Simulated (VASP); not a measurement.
A run of VASP 6.6.1 is set up as follows.

File INCAR:

```
PREC     = Accurate       # precision mode
ENCUT    = 600            # plane-wave cutoff, eV
EDIFF    = 1E-6           # SCF threshold, eV
ISMEAR   = 0              # smearing method
SIGMA    = 0.01           # smearing width, eV
LREAL    = False          # projectors in reciprocal space
LASPH    = True           # aspherical terms in the spheres
NELM     = 200            # most SCF steps
ALGO     = Normal         # electronic algorithm
ISIF     = 2              # what is computed and relaxed
LWAVE    = False          # write WAVECAR
LCHARG   = True           # write CHGCAR
LDAU     = True           # DFT+U
LDAUTYPE = 2            
LDAUL    = -1 2 -1        # shell
LDAUU    = 0 4 0          # U, eV
LDAUJ    = 0 0 0        
LDAUPRINT= 1            
LELF     = True           # ELF
LVHAR    = True         
NBANDS   = 34             # bands
GGA_COMPAT= False
```

File KPOINTS:

```
regular mesh
0
Gamma
  12 12 4
```

The input POSCAR:

```
Mg2ZnO3
1.0
    3.0330000000      0.0000000000      0.0000000000
   -1.5165000000      2.6266500000      0.0000000000
    0.0000000000      0.0000000000      7.4033200000
Mg Zn O
2 1 3
Direct
    0.3333333333      0.6666666667      0.6658000000
    0.6666666667      0.3333333333      0.3342000000
    0.0000000000      0.0000000000      0.0000000000
    0.3333333333      0.6666666667      0.1726200000
    0.6666666667      0.3333333333      0.8273800000
    0.0000000000      0.0000000000      0.5000000000
```

Potentials or basis: VASP PAW LDA potentials, release 64 (Mg_sv, Zn, O).

Command:

```console
$ cat potpaw_LDA.64/Mg_sv/POTCAR potpaw_LDA.64/Zn/POTCAR potpaw_LDA.64/O/POTCAR > POTCAR
$ mpirun -np 1 vasp_std > vasp.out
```

Problem. What does it give for the largest force?

Solution. 0.523 eV/Å.

Problem. What does it give for the pressure?

Solution. -14.0 GPa.

Eigenvalues of the final occupation matrices:
```csv
site,spin,trace,eigenvalues
site 3 d,1,5.00,0.99 0.99 0.99 1.02 1.02
site 3 d,2,5.00,0.99 0.99 0.99 1.02 1.02
```

Caveat: the cutoff is under 1.25 times the usual one of these potentials, so pressure, stress and relaxed cells hold a basis-set (Pulay) error; the cell stands under tension.

A closer look at the VASP input:

A setting needs another look in the VASP run above. ENCUT = 600 eV leaves little margin over the default cutoff (ENMAX) of the Mg_sv potential. An incomplete basis shows most in the stress, where it acts as a false pressure (Pulay stress), and so also in a relaxed cell. The usual choice for stresses is about 1.3 times the largest ENMAX.

The run was repeated with this line in the INCAR, and nothing else changed:

```
ENCUT = 650
```

|  | first run | second run |
| --- | --- | --- |
| pressure (GPa) | -13.99 | -14.23 |
| largest force on an atom (eV/Å) | 0.523 | 0.520 |

With the change the pressure falls by 0.24 GPa. As far as this setting goes, the second run's values are the better ones. The other settings and the input cell are as before, and weren't tested.

Both runs used VASP 6.6.1, the later one in a build with local bug fixes that don't change this comparison. The second took 83 s on one core of an Intel Xeon 6975P-C, on a shared host.
